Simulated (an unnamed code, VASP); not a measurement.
# Cross-check of Ta2O5 between VASP and the unnamed code, part 2 of 2

One calculation is typed for both programs; each brings its own data sets. How far apart do they land? The cell is taken from a series of runs on this material, whose earlier steps may have relaxed, scaled, displaced or heated it; both programs get it as it stands.

VASP 6.6.1 and the unnamed code.

So far: Set-up; VASP: G0W0 gap, LDA.

### 3. The unnamed code: G0W0 gap, LDA

Level of this step: the unnamed code beside VASP: G0W0 on Kohn-Sham DFT, plane waves, LDA (unnamed code).

The unnamed code runs on its PAW soft_1 files.

The same cell, functional (in two slightly different forms) and mesh now go to the unnamed code, which takes its cutoff from its data sets.

input.yaml

```yaml
crystal:
  lattice:
    - [3.7261657735, 0.0, 0.0]
    - [0.0, 3.86271575, 0.0]
    - [-1.7643738802, 0.0, 6.5289594201]
  atoms:
    - { symbol: Ta, position: [0.6484818007, 0.0, 0.7889879678] }
    - { symbol: Ta, position: [0.3515181993, 0.0, 0.2110120322] }
    - { symbol: O, position: [0.6568770737, 0.5, 0.7939008234] }
    - { symbol: O, position: [0.3431229263, 0.5, 0.2060991766] }
    - { symbol: O, position: [0.1909724426, 0.0, 0.8752271999] }
    - { symbol: O, position: [0.8090275574, 0.0, 0.1247728001] }
    - { symbol: O, position: [0.5, 0.0, 0.5] }
kpoints:
  mp_grid: { grid: [4, 4, 2] }
hamiltonian:
  xc: lda
  pseudopotentials: { kind: paw, paw: { folder: soft_1 }, xc_functional: pbe }
scf:
  occupations: { method: fixed }
gw:
  n_empty_bands: 364
  ecut_chi: 140
  qp_bands: [v2, c2]
  qp_kpoints: band_edges
  screening: { model: contour_deformation }
```

Command:

```sh
$ dft run input.yaml --threads 3 --pin off --max-ram 92160MiB --backend cuda --events-out ev --progress --plain --runs-dir out --devices 1 --max-vram 13GiB
```

Numbers of over 12 decimals in the logs are rounded to 6 here.

What it wrote:

```text
GPUs: using 1 of 1 available (devices: 1).
Engine: dft, x86_64-unknown-linux-gnu
Pseudopotentials: kind: paw
Pseudopotential: Ta, paw, valence charge 13, recommended cutoff 420 eV (normal), soft_1/Ta.paw
Pseudopotential: O, paw, valence charge 6, recommended cutoff 420 eV (normal), soft_1/O.paw
Functional definition: SPW92
  exchange = slater_x
  correlation = pw_c
device memory: the entry about to start is reckoned to put 1.3 GiB on a device that reports 32.0 GiB free (of which the cap on the GPU budget leaves the run 13.0 GiB)
GPU FFT provider: cuFFT
GPU libraries: cuBLAS 13.8.2, cuFFT 12.4.0, cuSOLVER 12.3.4
Crystal: 7 atoms, lattice volume = 93.972 Å³
Basis set: ecut = 420 eV, 1829 PW (Γ)
Bands: 35, of which v1, the nominal top of the filled ones, is band 28 counted from 1 (27 counted from 0)
Symmetry: 4 space group operations
Space group: P2/m (ITA 10), of the structure as read, at distance tolerance 4.5e-5 Å
k-points: 18 of 32
Non-local potential: Ta, projectors of the file, l = 0: 3, l = 1: 2, l = 2: 2, l = 3: 1
Non-local potential: O, projectors of the file, l = 0: 2, l = 1: 2, l = 2: 1
PAW form: soft (Blöchl's): semilocal exchange-correlation on the pseudo side does not see the compensation charge
PAW frozen core: Ta, regenerated for the run's functional, and the local potential with it (the file was generated under x = pbe(κ = 0.804, μ = 0.219515), c = pbe(β = 0.066725))
PAW frozen core: O, regenerated for the run's functional, and the local potential with it (the file was generated under x = pbe(κ = 0.804, μ = 0.219515), c = pbe(β = 0.066725))
PAW one-centre angular grid: Ta, 590 points (default); XC on 64 Gauss nodes
PAW one-centre angular grid: O, 110 points (default); XC on 64 Gauss nodes
Initial density: superposition of atomic densities (chi_scale 0.1, normalization cell, long waves kept (reshape's long-wave potential 0.01 eV rms))
Initial wavefunctions: pseudopotential atomic-orbital guess
GPU buffer pool allocated for 32400 grid points (all kernels)
GPU transforms: local potential and band sums: pruned to the plane-wave sphere, on 25×25×45
Functional: x = slater, c = lda
SCF iter   1: F=—  HF=-22151.430374 eV  |F-HF|=—  |Δ(HF+E_count)|=         —  Δρ=6.71e-2  dr2=3.76e0  ethr=3.10e-3  ⟨swp⟩=3.9  Hψ=2247  notcnv=0  defer=70
preconditioner: auto → Resta (q_TF=auto, 2.503 Å⁻¹)  ε∞=5.1  [insulator: Δε(μ)=2.684 eV  Ē_g=11.894 eV  n_scr=26 (ndim 8)  ℏωp=24.2 eV  f_vac=0.074  ε∞_Penn≈5.1]
SCF iter   2: F=—  HF=-22150.696799 eV  |F-HF|=—  |Δ(HF+E_count)|=   7.34e-1  Δρ=3.43e-2  dr2=7.76e-1  ethr=3.10e-3  ⟨swp⟩=2.0  Hψ=1130  notcnv=0  defer=60
SCF iter   3: F=—  HF=-22150.523093 eV  |F-HF|=—  |Δ(HF+E_count)|=   1.74e-1  Δρ=1.51e-2  dr2=2.54e-1  ethr=1.39e-3  ⟨swp⟩=2.1  Hψ=909  notcnv=0  defer=80
SCF iter   4: F=—  HF=-22150.456936 eV  |F-HF|=—  |Δ(HF+E_count)|=   6.62e-2  Δρ=4.29e-3  dr2=1.98e-2  ethr=4.54e-4  ⟨swp⟩=2.1  Hψ=992  notcnv=0  defer=88
SCF iter   5: F=—  HF=-22150.457388 eV  |F-HF|=—  |Δ(HF+E_count)|=   4.52e-4  Δρ=2.98e-3  dr2=8.28e-3  ethr=3.54e-5  ⟨swp⟩=2.0  Hψ=1031  notcnv=0  defer=85
SCF iter   6: F=—  HF=-22150.457012 eV  |F-HF|=—  |Δ(HF+E_count)|=   3.76e-4  Δρ=5.95e-4  dr2=5.09e-4  ethr=1.48e-5  ⟨swp⟩=2.0  Hψ=944  notcnv=0  defer=90
SCF iter   7: F=—  HF=-22150.457400 eV  |F-HF|=—  |Δ(HF+E_count)|=   3.88e-4  Δρ=3.30e-4  dr2=9.02e-5  ethr=9.09e-7  ⟨swp⟩=2.0  Hψ=929  notcnv=0  defer=51
SCF iter   8: F=—  HF=-22150.457408 eV  |F-HF|=—  |Δ(HF+E_count)|=   7.78e-6  Δρ=1.56e-4  dr2=2.05e-5  ethr=1.61e-7  ⟨swp⟩=2.0  Hψ=943  notcnv=0  defer=29
SCF iter   9: F=—  HF=-22150.457412 eV  |F-HF|=—  |Δ(HF+E_count)|=   4.34e-6  Δρ=4.63e-5  dr2=2.05e-6  ethr=3.66e-8  ⟨swp⟩=2.0  Hψ=851  notcnv=0  defer=29
SCF iter  10: F=-22150.457414 eV  HF=-22150.457413 eV  |F-HF|=4.41e-8  |Δ(HF+E_count)|=   1.43e-6  Δρ=7.24e-6  dr2=6.74e-8  ethr=1.79e-10  ⟨swp⟩=8.4  Hψ=2325  notcnv=0
SCF 1 converged in 10 iterations: F = -22150.457414 eV  dr2 = 6.74e-8
  greatest PAW one-centre occupation: 0.999 electrons in one spin orbital (limit 2), on the Ta atom at site 1 (counted from 0), in its partial waves of l = 0
device memory: the entry about to start is reckoned to put 1.8 GiB on a device that reports 31.9 GiB free (of which the cap on the GPU budget leaves the run 13.0 GiB)
NSCF: frozen V_eff on 18 k-points
the band table was solved once the SCF had ended and its energy, with any forces and stress, was formed, with the checks that follow a solve (2524 applications of the Hamiltonian). They found nothing against the state; the energy, forces and stress were not computed again (output.eigenvalues in the input reference)
device memory: the entry about to start is reckoned to put 4.5 GiB on a device that reports 32.2 GiB free (of which the cap on the GPU budget leaves the run 13.0 GiB)
NSCF: frozen V_eff on 18 k-points
G₀W₀ screening: q 1/18
[... further progress lines ...]
device memory: the entry about to start is reckoned to put 0.4 GiB on a device that reports 35.2 GiB free (of which the cap on the GPU budget leaves the run 13.0 GiB)
NSCF: frozen V_eff on 1 k-points
device memory: the entry about to start is reckoned to put 0.4 GiB on a device that reports 35.2 GiB free (of which the cap on the GPU budget leaves the run 13.0 GiB)
NSCF: frozen V_eff on 1 k-points
SCF converged after 10 iterations
Free energy (F): -22150.457414 eV
Harris-Foulkes:  -22150.457413 eV  (|F-HF|=4.41e-8)
Internal energy: -22150.457414 eV  (E = F + TS)
E sigma→0 (E₀):  -22150.457414 eV
Fermi energy:    7.056226 eV
--- Per-component energies (eV) ---
  E_band       = -547.608310
  E_kinetic    = 1614.371120
  E_local      = -4362.780140  (includes V_loc(G=0)·N_el)
  E_nonlocal   = 265.531566
  E_hartree    = 1644.435516
  E_xc         = -983.714537
  E_vxc        = -913.818064  (∫ρ·V_xc dr)
  E_paw        = -16876.647158  (= ΣΔE_a)
  E_vpaw       = -439.788092  (= ΣTr[D̂ρ^β])
  E_aug_tail   = 0.004182  (compensation charges beyond the density's cutoff)
  E_ewald      = -3452.660564
  E_core_change = 1.002601  (= ΣΔE_core)
  E_smearing   = -0.000000  (= −TS)
  E_closure    = 0.000000  (closes the sum)
  Σ components = -22150.457414   (vs F -22150.457414, Δ=0.00e0)
--- Band table (eV; the first three rows and the last of 18) ---
  k-point 0: bands = [... 24 lower, 6.1795, 6.2831, 6.4590, 6.4836, 9.3081, 9.6888, 9.8053, 11.5493, ... 3 higher]
  k-point 1: bands = [... 24 lower, 6.2056, 6.2276, 6.2568, 6.2907, 9.2671, 9.7337, 9.8929, 11.6811, ... 3 higher]
  k-point 2: bands = [... 24 lower, 5.1724, 5.4962, 5.6170, 6.3997, 10.9777, 11.3161, 11.3781, 12.0512, ... 3 higher]
  k-point 17: bands = [... 24 lower, 4.9049, 6.3835, 6.9059, 7.0562, 10.0823, 12.1253, 12.6299, 13.2227, ... 3 higher]
--- G₀W₀: contour deformation, 7 samples at zero and on the imaginary axis and 1 off it, 32 q-points, 364 empty bands' worth ---
  eigenvalues of the whole cell's RPA ε∞ on this k-mesh (on a slab, of 1 + 4πα/V) = 4.7544, 4.8215, 7.6183; static W/v taken at q = 0 is 0.178508
  gw.qp_kpoints: band_edges: 13 of 18 stored k-points solved, in 1 pass; an edge of the gap read off the rows below is read off those points alone
    valence top: of the k-points left out ik 9 came nearest to being solved in a further pass, in band 28 (counted from 1, as in the quasiparticle table): it holds the edge there only if its correction is more favourable than any solved in that band by at least 0.521 eV; those differ by 0.060 eV
    conduction bottom: of the k-points left out ik 15 came nearest to being solved in a further pass, in band 29 (counted from 1, as in the quasiparticle table): it holds the edge there only if its correction is more favourable than any solved in that band by at least 0.783 eV; those differ by 0.122 eV
    ik  band        ε_KS         Σx   Σc(E_QP)       V_xc       Z   E_QP_lin       E_QP  E_QP is
     0    27      6.4590   -27.8777     4.5856   -22.8459  0.7456     6.0096     6.0128  root
     0    28      6.4836   -25.5062     4.3926   -20.7256  0.7253     6.0929     6.0957  root
     0    29      9.3081   -13.2073    -4.6301   -18.9316  0.7963    10.4185    10.4022  root
     0    30      9.6888   -13.4278    -4.8108   -19.3684  0.7920    10.8374    10.8186  root
     1    27      6.2568   -27.7924     4.5149   -22.8172  0.7474     5.7930     5.7966  root
     1    28      6.2907   -24.9802     4.4265   -20.1384  0.7206     5.8720     5.8754  root
     1    29      9.2671   -13.1557    -4.6095   -18.8538  0.7968    10.3716    10.3557  root
     1    30      9.7337   -13.4832    -4.8407   -19.4608  0.7913    10.8898    10.8705  root
     3    27      5.8563   -25.1706     4.6383   -20.0861  0.7225     5.4060     5.4102  root
     3    28      6.5957   -25.7099     4.5911   -20.7024  0.7246     6.1760     6.1793  root
     3    29     11.0106   -14.8287    -4.5432   -20.5017  0.7683    12.1627    12.1403  root
     3    30     11.1671   -14.1944    -4.6810   -19.9967  0.7697    12.3116    12.2883  root
     4    27      5.2861   -26.6870     4.4113   -21.8134  0.7458     4.8202     4.8237  root
     4    28      6.7795   -25.9710     4.6369   -20.9278  0.7277     6.3704     6.3733  root
     4    29     11.9946   -14.2923    -5.2406   -20.7242  0.7600    13.2175    13.1858  root
     4    30     12.5550   -15.6840    -5.1589   -22.0466  0.7363    13.7957    13.7588  root
     5    27      5.6893   -24.9150     4.6671   -19.7815  0.7228     5.2181     5.2228  root
     5    28      6.7698   -25.9924     4.5811   -21.0122  0.7265     6.3679     6.3708  root
     5    29     11.6713   -13.8863    -5.3913   -20.4848  0.7653    12.9104    12.8785  root
     5    30     12.5235   -15.5477    -5.1303   -21.8764  0.7376    13.7582    13.7218  root
     6    27      6.1773   -27.7221     4.5009   -22.7536  0.7469     5.7061     5.7097  root
     6    28      6.3671   -25.2266     4.4709   -20.3411  0.7219     5.9491     5.9525  root
     6    29      9.6111   -13.4004    -4.7175   -19.2359  0.7927    10.7471    10.7290  root
     6    30     10.4165   -14.2862    -4.5704   -19.9762  0.7810    11.5561    11.5360  root
[...]
16    27      6.9144   -26.1333     4.6433   -21.1169  0.7299     6.5390     6.5414  root
    16    28      7.0257   -26.3160     4.6341   -21.3197  0.7297     6.6613     6.6635  root
    16    29     10.1348   -13.4559    -4.9428   -19.5957  0.7864    11.3553    11.3318  root
    16    30     12.0747   -15.1170    -5.3633   -21.7720  0.7518    13.4028    13.3664  root
    17    27      6.9059   -26.1013     4.6353   -21.0914  0.7301     6.5288     6.5312  root
    17    28      7.0562   -26.3489     4.6423   -21.3459  0.7296     6.6932     6.6955  root
    17    29     10.0823   -13.3612    -4.9527   -19.5092  0.7868    11.3010    11.2776  root
    17    30     12.1253   -15.1789    -5.3739   -21.8452  0.7509    13.4544    13.4177  root
```

The job ended after 21 s (1 × NVIDIA H100 80GB HBM3 (shared by up to 6 runs) with 3 threads of AMD EPYC 7R13 (Zen 3), shared host; peak memory 1.6 GiB).

The column dr2 measures how far the density is from self-consistency, as an energy; F and HF (Harris–Foulkes) agree once it is small.

### 4. Side by side

Known differences besides the potentials themselves: the two LDA forms differ slightly; fixed occupations in the unnamed code, narrow Gaussian smearing in VASP; the cutoff is 420 eV in the unnamed code and 440 eV in VASP; VASP's log shows a relativistic correction to its local exchange, the unnamed code's none; the unnamed code integrates over frequency by contour deformation, VASP on a grid of NOMEGA points; the unnamed code's G0W0 levels solve the quasiparticle equation, VASP's are linearised. Total energies have different zeros and are not compared.

The two programs side by side:

| quantity | unnamed code | VASP | difference |
| --- | --- | --- | --- |
| G0W0 gap on the mesh (eV) | 3.66 | 3.70 | -0.04 |
| Kohn-Sham gap under it (eV) | 2.21 | 2.19 | +0.02 |

### 5. What came out

| Property | Result |
| --- | --- |
| difference in G0W0 gap on the mesh (G0W0 gap, LDA) | -0.040 eV |

**Reading.** The difference in G0W0 gap on the mesh is -0.040 eV (G0W0 gap, LDA). Such differences can come from data sets, numerical settings and the points named under the comparisons, not from the functional's error against experiment.

### Going back to the frequency grid

The run discussed here is from an earlier part, so its input isn't shown above.

The frequency grid of VASP's G0W0 run drew no warning, which doesn't mean that it is fine enough. NOMEGA = 64 has to cover frequencies up to 224 eV, and near 10 eV its points are 0.88 eV apart. A coarse grid also brings a wide broadening, because the default CSHIFT goes as OMEGAMAX/NOMEGA, and that shifts the quasiparticle levels.

The cure is more frequencies, with the end of the grid's dense part (OMEGAMAX) set by hand. CSHIFT is fixed as well, or the broadening would change with every grid. After a fresh ground state and empty bands, the GW step runs with these changes:

```diff
-NOMEGA = 64
+NOMEGA = 384
+MAXMEM = 1400
+OMEGAMAX = 30
+CSHIFT = 0.2
```

MAXMEM only caps each rank's memory. All runs of the test:

| run | NOMEGA | OMEGAMAX (eV) | CSHIFT (eV) | spacing near 10 eV (eV) | gap (eV) |
| --- | --- | --- | --- | --- | --- |
| first run | 64 | default | default | 0.88 | 3.700 |
| the same again | 64 | default | default | 0.88 | 3.700 |
| test | 192 | 30 | 0.4 | 0.30 | 3.586 |
| test | 192 | 30 | 0.2 | 0.30 | 3.573 |
| rerun | 384 | 30 | 0.2 | 0.15 | 3.569 |

Doubling the grid from 192 to 384 points moves the gap by 4 meV. Halving the broadening from 0.4 to 0.2 eV moves it by 13 meV. That leaves about 0.02 eV of doubt from the frequency integration. The first run was on 8 MPI ranks of Intel Xeon 6975P-C (Granite Rapids), shared host. The new runs used another build of VASP 6.6.1, on 8 MPI ranks of AMD EPYC (Zen 3) in a virtual machine, shared host.

The quasiparticle gap on this mesh is 3.57 eV, not 3.70 eV: the first grid put it 0.13 eV (4 %) too high. The GW correction to the starting gap is +1.38 eV in place of +1.51 eV. Anything else that rests on VASP's first quasiparticle levels still carries the first grid's error. Convergence in the bands, the response cutoff and the k mesh is a separate matter, which this test doesn't settle.

Beside the unnamed code, whose run is unchanged:

| quantity (eV) | unnamed code | VASP, first | VASP, rerun | difference, first | difference, rerun |
| --- | --- | --- | --- | --- | --- |
| G0W0 gap | 3.66 | 3.70 | 3.57 | -0.04 | +0.09 |

The two programs' G0W0 gaps were 0.04 eV apart, and now are 0.09 eV apart. The difference has changed sign.

[Lines on the potential files, build, host, timing and source positions are cut from VASP's logs without a mark.]

[Logs are printed without paths, hosts, clocks, repeated set-up lines and the standing remarks that a program may print on its own settings, such as how far it seeks lower states.]

[Hosts, paths, dates, database ids (printed as entryN), source tags and the programs' standing remarks are cut or masked in the printed files.]
